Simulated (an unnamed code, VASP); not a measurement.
# PdPt (Pt-Pd stack, (111) layers) in two plane-wave programs, part 2 of 2

Wanted: the spread between two codes on one cell, functional and k mesh. The cell is taken from a series of runs on this material, whose earlier steps may have relaxed, scaled, displaced or heated it; both programs get it as it stands.

VASP 6.6.1 and the unnamed code.

So far: Set-up; VASP: zone-centre phonons, PBEsol.

## Step 3: unnamed code: zone-centre phonons, PBEsol

Level of this step: the unnamed code beside VASP: Kohn-Sham DFT, plane waves, PBEsol (unnamed code).

The unnamed code runs on its default PAW (the set named soft_2) files.

The same cell, functional, mesh and smearing now go to the unnamed code, which takes its cutoff from its data sets.

Input file input.yaml:

```yaml
crystal:
  lattice:
    - [2.6543320248, -2.7857e-06, 0.0]
    - [-1.3271635999, 2.2987203564, 0.0]
    - [0.0, 0.0, 28.2917840871]
  atoms:
    - { symbol: Pt, position: [0.0, 0.0, 0.1929972709] }
    - { symbol: Pd, position: [0.3333333333, 0.6666666667, 0.2751913014] }
  periodic: [true, true, false]
kpoints:
  mp_grid: { grid: [24, 24, 1] }
hamiltonian:
  xc: pbesol
scf:
  occupations: { method: fermi_dirac, width: 0.1 }
output:
  eigenvalues: true
phonons:
  method: dfpt
  qpoints:
    - [0, 0, 0]
    - [0.041666667, 0.0, 0.0]
    - [0.125, 0.0, 0.0]
    - [0.208333333, 0.0, 0.0]
    - [0.291666667, 0.0, 0.0]
    - [0.375, 0.0, 0.0]
    - [0.458333333, 0.0, 0.0]
```

The run is started by

```
> dft run input.yaml --threads 4 --pin off --max-ram 8192MiB --backend cpu --events-out ev --progress --plain --runs-dir out
```

Numbers of over 12 decimals in the logs are rounded to 6 here.

What it wrote:

```text
The run solves and reports these wavevectors of phonons.qpoints, in the list's order, at another value: [0.041666667, 0.0, 0.0] as [0.041667, 0.0, 0.0], [0.208333333, 0.0, 0.0] as [0.208333, 0.0, 0.0], [0.291666667, 0.0, 0.0] as [0.291667, 0.0, 0.0], [0.458333333, 0.0, 0.0] as [0.458333, 0.0, 0.0].
Engine: dft, aarch64-unknown-linux-gnu
Pseudopotentials: kind: paw
Pseudopotential: Pt, paw, valence charge 18, recommended cutoff 420 eV (normal), Pt.paw
Pseudopotential: Pd, paw, valence charge 18, recommended cutoff 420 eV (normal), Pd.paw
Functional definition: PBEsol
  exchange = pbesol_x
  correlation = pbesol_c
Crystal: 2 atoms, lattice volume = 172.624 Å³
Basis set: ecut = 420 eV, 3461 PW (Γ), exchange–correlation on 36×36×384 points (8 copies of the dense FFT grid, shifted against one another)
Bands: 22, of which v1, the nominal top of the filled ones, is band 18 counted from 1 (17 counted from 0)
Symmetry: 6 space group operations
k-points: 61 of 576 (time reversal used)
Non-local potential: Pt, projectors of the file, l = 0: 3, l = 1: 2, l = 2: 2, l = 3: 1
Non-local potential: Pd, projectors of the file, l = 0: 2, l = 1: 2, l = 2: 2, l = 3: 1
PAW form: soft (Blöchl's): semilocal exchange-correlation on the pseudo side does not see the compensation charge
PAW frozen core: Pt, regenerated for the run's functional, and the local potential with it (the file was generated under x = pbe(κ = 0.804, μ = 0.219515), c = pbe(β = 0.066725))
PAW frozen core: Pd, regenerated for the run's functional, and the local potential with it (the file was generated under x = pbe(κ = 0.804, μ = 0.219515), c = pbe(β = 0.066725))
PAW one-centre angular grid: Pt, 590 points (default); XC on 64 Gauss nodes
PAW one-centre angular grid: Pd, 590 points (default); XC on 64 Gauss nodes
Initial density: superposition of atomic densities (neutral atoms: chi_scale 0, normalization atom), corrected by the library's trained network
Initial wavefunctions: pseudopotential atomic-orbital guess
Functional: x = pbesol(κ = 0.804, μ = 0.123457), c = pbesol(β = 0.046)
SCF iter   1: F=—  HF=-19289.284491 eV  |F-HF|=—  |Δ(HF+E_count)|=         —  Δρ=3.06e-3  dr2=1.72e-1  ethr=1.77e-3  ⟨swp⟩=13.8  Hψ=11752  notcnv=0
preconditioner: auto → LDOS  [metal: Δε(μ)=0.040 eV  Ē_g=7.554 eV  σ=0.100 eV  W_gap=0.10  n_scr=18 (ndim 8)  ℏωp=12.6 eV  f_vac=0.774  D(μ)=3.71/eV (n_scr^D=16)  β→1.0]
SCF iter   2: F=—  HF=-19289.288082 eV  |F-HF|=—  |Δ(HF+E_count)|=   3.59e-3  Δρ=4.63e-3  dr2=5.09e-2  ethr=4.78e-4  ⟨swp⟩=3.3  Hψ=3477  notcnv=0
SCF iter   3: F=—  HF=-19289.278711 eV  |F-HF|=—  |Δ(HF+E_count)|=   9.37e-3  Δρ=1.63e-3  dr2=1.20e-2  ethr=1.41e-4  ⟨swp⟩=2.5  Hψ=2345  notcnv=0
SCF iter   4: F=—  HF=-19289.278369 eV  |F-HF|=—  |Δ(HF+E_count)|=   3.42e-4  Δρ=7.02e-4  dr2=4.95e-3  ethr=3.34e-5  ⟨swp⟩=3.3  Hψ=2673  notcnv=0
SCF iter   5: F=—  HF=-19289.277855 eV  |F-HF|=—  |Δ(HF+E_count)|=   5.14e-4  Δρ=3.00e-4  dr2=2.69e-4  ethr=1.37e-5  ⟨swp⟩=3.0  Hψ=2493  notcnv=0
SCF iter   6: F=—  HF=-19289.277927 eV  |F-HF|=—  |Δ(HF+E_count)|=   7.20e-5  Δρ=6.63e-5  dr2=3.31e-5  ethr=7.47e-7  ⟨swp⟩=3.5  Hψ=3025  notcnv=0
SCF iter   7: F=—  HF=-19289.277926 eV  |F-HF|=—  |Δ(HF+E_count)|=   9.77e-7  Δρ=1.66e-5  dr2=5.54e-7  ethr=9.19e-8  ⟨swp⟩=3.1  Hψ=2661  notcnv=0
SCF iter   8: F=—  HF=-19289.277922 eV  |F-HF|=—  |Δ(HF+E_count)|=   3.67e-6  Δρ=5.67e-6  dr2=5.22e-8  ethr=1.54e-9  ⟨swp⟩=4.1  Hψ=3540  notcnv=0
SCF iter   9: F=—  HF=-19289.277923 eV  |F-HF|=—  |Δ(HF+E_count)|=   1.28e-7  Δρ=1.57e-6  dr2=3.81e-9  ethr=1.45e-10  ⟨swp⟩=3.6  Hψ=3008  notcnv=0
SCF iter  10: F=—  HF=-19289.277923 eV  |F-HF|=—  |Δ(HF+E_count)|=   5.90e-9  Δρ=4.71e-7  dr2=4.74e-10  ethr=1.06e-11  ⟨swp⟩=3.4  Hψ=3123  notcnv=0
SCF iter  11: F=—  HF=-19289.277923 eV  |F-HF|=—  |Δ(HF+E_count)|=   3.53e-9  Δρ=1.37e-7  dr2=3.48e-11  ethr=1.32e-12  ⟨swp⟩=3.2  Hψ=2906  notcnv=0
SCF iter  12: F=—  HF=-19289.277923 eV  |F-HF|=—  |Δ(HF+E_count)|=  7.86e-10  Δρ=3.98e-8  dr2=1.23e-11  ethr=1.00e-12  ⟨swp⟩=15.8  Hψ=11321  notcnv=0
SCF iter  13: F=-19289.277923 eV  HF=-19289.277923 eV  |F-HF|=0.00e0  |Δ(HF+E_count)|=  8.00e-11  Δρ=1.44e-8  dr2=1.08e-12  ethr=1.00e-12  ⟨swp⟩=9.6  Hψ=8236  notcnv=0
SCF 1 converged in 13 iterations: F = -19289.277923 eV  dr2 = 1.08e-12
  greatest PAW one-centre occupation: 1.000 electrons in one spin orbital (limit 2), on the Pt atom at site 0 (counted from 0), in its partial waves of l = 0
NSCF: frozen V_eff on 61 k-points
WARN: eigensolver did not converge (k=0): 1 band(s) unlocked after 2 eigensolves, warm-restarted (20 sweeps on the last) at ethr=1.54e-12 eV (storage-precision floor; scheduled 1.00e-12 eV) (lowest unlocked band 21, counted from 0; max residual 4.74e-4 eV among the unlocked bands, 4.74e-4 eV over every band; other slots of this pass that fall short are told together in one closing line; warning suppressed until the next SCF loop or pass starts)
WARN: eigensolver did not converge in 39 slots of this pass, the one above among them; of largest residual over every band (k=45): 1 band(s) unlocked (lowest unlocked band 21, counted from 0; max residual 1.81e-3 eV among the unlocked bands, 1.81e-3 eV over every band); of lowest unlocked band (k=0): band 21
NSCF: frozen V_eff on 290 k-points
DFPT response loops at q = (0, 0, 0) (fractional): preconditioner auto → none (partly filled bands, converged f_vac=0.775); β = 0.50; Broyden in place of MSR1
NSCF: frozen V_eff on 1152 k-points
DFPT response loops at q = (0.041667, 0, 0) (fractional): mixed as the last ones told, above
NSCF: frozen V_eff on 1152 k-points
DFPT response loops at q = (0.125, 0, 0) (fractional): mixed as the last ones told, above
NSCF: frozen V_eff on 1152 k-points
DFPT response loops at q = (0.208333, 0, 0) (fractional): mixed as the last ones told, above
NSCF: frozen V_eff on 1152 k-points
DFPT response loops at q = (0.291667, 0, 0) (fractional): mixed as the last ones told, above
NSCF: frozen V_eff on 1152 k-points
DFPT response loops at q = (0.375, 0, 0) (fractional): mixed as the last ones told, above
NSCF: frozen V_eff on 1152 k-points
DFPT response loops at q = (0.458333, 0, 0) (fractional): mixed as the last ones told, above
SCF converged after 13 iterations
Free energy (F): -19289.277923 eV
Harris-Foulkes:  -19289.277923 eV  (|F-HF|=0.00e0)
Internal energy: -19289.162918 eV  (E = F + TS)
E sigma→0 (E₀):  -19289.220420 eV
Entropy (-TS):   -0.115004 eV (-57.502 meV/atom)
Fermi energy:    -5.537535 eV
--- Per-component energies (eV) ---
  E_band       = -1232.321021
  E_kinetic    = 1151.713448
  E_local      = -111948.311474  (includes V_loc(G=0)·N_el)
  E_nonlocal   = 423.135259
  E_hartree    = 55137.460846
  E_xc         = -426.727453
  E_vxc        = -511.792315  (∫ρ·V_xc dr)
  E_paw        = -13001.908104  (= ΣΔE_a)
  E_vpaw       = -621.987913  (= ΣTr[D̂ρ^β])
  E_aug_tail   = 0.000384  (compensation charges beyond the density's cutoff)
  E_ewald      = 49374.884670
  E_core_change = 0.589505  (= ΣΔE_core)
  E_smearing   = -0.115004  (= −TS)
  E_closure    = 0.000000  (closes the sum)
  Σ components = -19289.277923   (vs F -19289.277923, Δ=0.00e0)
--- Band table (eV; the first three rows and the last of 61) ---
  k-point 0: bands = [... 14 lower, -8.2710, -6.8383, -6.3855, -6.3855, -5.5676, -5.5676, -4.6446, -0.3358]
  k-point 1: bands = [... 14 lower, -8.2296, -6.9688, -6.4053, -6.2952, -5.8107, -5.5700, -4.3209, -0.2872]
  k-point 2: bands = [... 14 lower, -8.1071, -7.2246, -6.4610, -6.4058, -5.9104, -5.5780, -3.7262, -0.1420]
  k-point 60: bands = [... 14 lower, -8.2223, -7.0505, -6.1211, -5.9495, 0.6687, 2.2159, 2.3537, 3.2270]
--- Phonons (Γ-DFPT): 4 representative perturbations + reference (Σ response iterations 24) ---
  ASR residual: 3.608e-4 → 0.000e0 eV/Å²; symmetrization residual: 3.836e-5 eV/Å²
  ASR residual per site (eV/Å²): 3.61e-4 1.67e-4
  Γ frequencies (cm⁻¹): 0.00 0.00 0.00 47.45 47.45 159.68
  non-analytic LO–TO correction: not included (Born effective charges unavailable; polar crystals: no LO–TO splitting at Γ)
--- Phonons (arbitrary-q DFPT): 7 explicit q-points ---
  q = [0, 0, 0] (of the zone-centre solve; hermiticity 1.19e-5, symmetrization 1.62e-6): -0.00 -0.00 0.00 47.45 47.45 159.68
  q = [0.041667, 0, 0] (4 solved perturbations in 1752 linear systems a pass and spin channel, the states on 576 of 576 k-point pairs; hermiticity 9.14e-7, symmetrization 1.15e-9): 3.26 17.38 31.18 51.11 57.44 158.91
  q = [0.125, 0, 0] (4 solved perturbations in 1752 linear systems a pass and spin channel, the states on 576 of 576 k-point pairs; hermiticity 4.19e-5, symmetrization 7.24e-10): 15.15 49.75 72.27 86.20 102.77 156.95
  q = [0.208333, 0, 0] (4 solved perturbations in 1752 linear systems a pass and spin channel, the states on 576 of 576 k-point pairs; hermiticity 1.55e-5, symmetrization 1.11e-9): 27.41 76.57 96.18 116.74 143.96 166.04
  q = [0.291667, 0, 0] (4 solved perturbations in 1752 linear systems a pass and spin channel, the states on 576 of 576 k-point pairs; hermiticity 1.16e-5, symmetrization 8.63e-11): 40.57 98.61 119.93 120.37 172.27 195.53
  q = [0.375, 0, 0] (4 solved perturbations in 1752 linear systems a pass and spin channel, the states on 576 of 576 k-point pairs; hermiticity 1.35e-5, symmetrization 1.66e-9): 50.05 115.70 116.90 139.18 190.04 221.94
  q = [0.458333, 0, 0] (4 solved perturbations in 1752 linear systems a pass and spin channel, the states on 576 of 576 k-point pairs; hermiticity 1.38e-5, symmetrization 1.16e-9): 55.47 113.63 124.71 148.75 199.57 235.26
  sum rule: each row above includes the acoustic sum rule's correction from the zone centre's row sums; it moved no ω² by more than (0.71 cm⁻¹)²
```

It took 21 min on 4 threads of Arm Neoverse V2, shared host; peak memory 4 GiB.

## Step 4: Side by side

Known differences besides the potentials themselves: the unnamed code cuts the interaction across the vacuum, VASP repeats the sheet with a dipole correction (LDIPOL); the data sets hold 36 valence electrons in the unnamed code (on its default PAW (the set named soft_2) files) and 20 in VASP; the cutoff is 420 eV in the unnamed code and 500 eV in VASP; the unnamed code makes its cores anew for this functional, VASP keeps those of its PBE data sets. Total energies have different zeros and are not compared.

The two programs side by side:

| quantity | unnamed code | VASP | difference |
| --- | --- | --- | --- |
| frequency 1 of the sorted lists (cm⁻¹) | 0.0 | -76.8 | +76.8 |

That frequency is where the two lists differ most. Here are all the zone-centre modes by rising frequency (cm⁻¹; imaginary ones negative). Three are rigid translations and should lie at zero:

| program | modes |
| --- | --- |
| unnamed code | 0.0, 0.0, 0.0, 47.5, 47.5, 159.7 |
| VASP | -76.8, -0.1, -0.1, 47.0, 47.0, 154.8 |

Not compared: the zone-centre modes one by one (VASP has an acoustic mode far from zero). Where the cell holds vacuum, a pressure given here is an average over it and none of the material.

## Step 5: What came out

```json
{
 "difference in frequency 1 of the sorted lists (zone-centre phonons, PBEsol)": "77 cm⁻¹"
}
```

**Reading.** The difference in frequency 1 of the sorted lists is 77 cm⁻¹ (zone-centre phonons, PBEsol). The data sets hold unlike numbers of valence electrons (36 in the unnamed code and 20 in VASP), so part of the differences may come from the potentials. What causes the difference of the zone-centre phonons, PBEsol pair stays open here. Such differences can come from data sets, numerical settings and the points named under the comparisons, not from the functional's error against experiment.

## Rerun: the dipole correction in a response run

The run discussed here is shown in an earlier part, not in this one.

The input of VASP's phonon run of PdPt at PBEsol combines linear response (IBRION = 8) with the dipole correction (LDIPOL). VASP doesn't warn of that, but in this version the combination can spoil the modes that move atoms along the normal. The modes show it: a free slab can be moved in any direction at no cost, so three of them must be zero, yet only two lie within 10 cm⁻¹ of zero.

The rerun leaves the dipole correction out. Changes to INCAR:

```diff
-LDIPOL = .TRUE.
-IDIPOL = 3
-DIPOL = 0.5 0.5 0.234
-LVHAR = .TRUE.
-KPAR = 2
+KPAR = 8
```

KPAR shares the k points among the ranks. The runs of the test:

| run | LDIPOL |
| --- | --- |
| first run | on |
| rerun | off |
| finite displacements | on |

The modes in cm⁻¹, with imaginary ones negative and each column sorted, so that a row need not be the same vibration throughout:

| no. | first run | rerun | finite displacements | unnamed code, unchanged |
| --- | --- | --- | --- | --- |
| 1 | -76.8 | -0.1 | -0.1 | 0.0 |
| 2 | -0.1 | -0.1 | 0.0 | 0.0 |
| 3 | -0.1 | -0.1 | 0.0 | 0.0 |
| 4 | 47.0 | 47.0 | 46.9 | 47.5 |
| 5 | 47.0 | 47.0 | 46.9 | 47.5 |
| 6 | 154.8 | 159.4 | 159.3 | 159.7 |

Finite displacements (IBRION = 6) are an independent check, and do work with the dipole correction. Row by row, the rerun and that check differ by at most 0.1 cm⁻¹. The first run was on 2 MPI ranks of Intel Xeon Platinum 8375C at 2.90GHz (Ice Lake), shared host. The new runs used another build of VASP 6.6.1, on 8 MPI ranks of AMD EPYC (Zen 3) in a virtual machine, shared host.

Row by row, the first run and the rerun differ most at no. 1 (-76.8 against -0.1 cm⁻¹). Row by row, the rerun and the unnamed code differ by at most 0.5 cm⁻¹. The new values replace the first ones. The other numbers above are still those of the first settings.

[Lines on the potential files, build, host, timing and source positions are cut from VASP's logs without a mark.]

[Logs are printed without paths, hosts, clocks, repeated set-up lines and the standing remarks that a program may print on its own settings, such as how far it seeks lower states.]

[Hosts, paths, dates, database ids (printed as entryN), source tags and the programs' standing remarks are cut or masked in the printed files.]

[VASP runs that did not converge can be left out without a line of their own.]
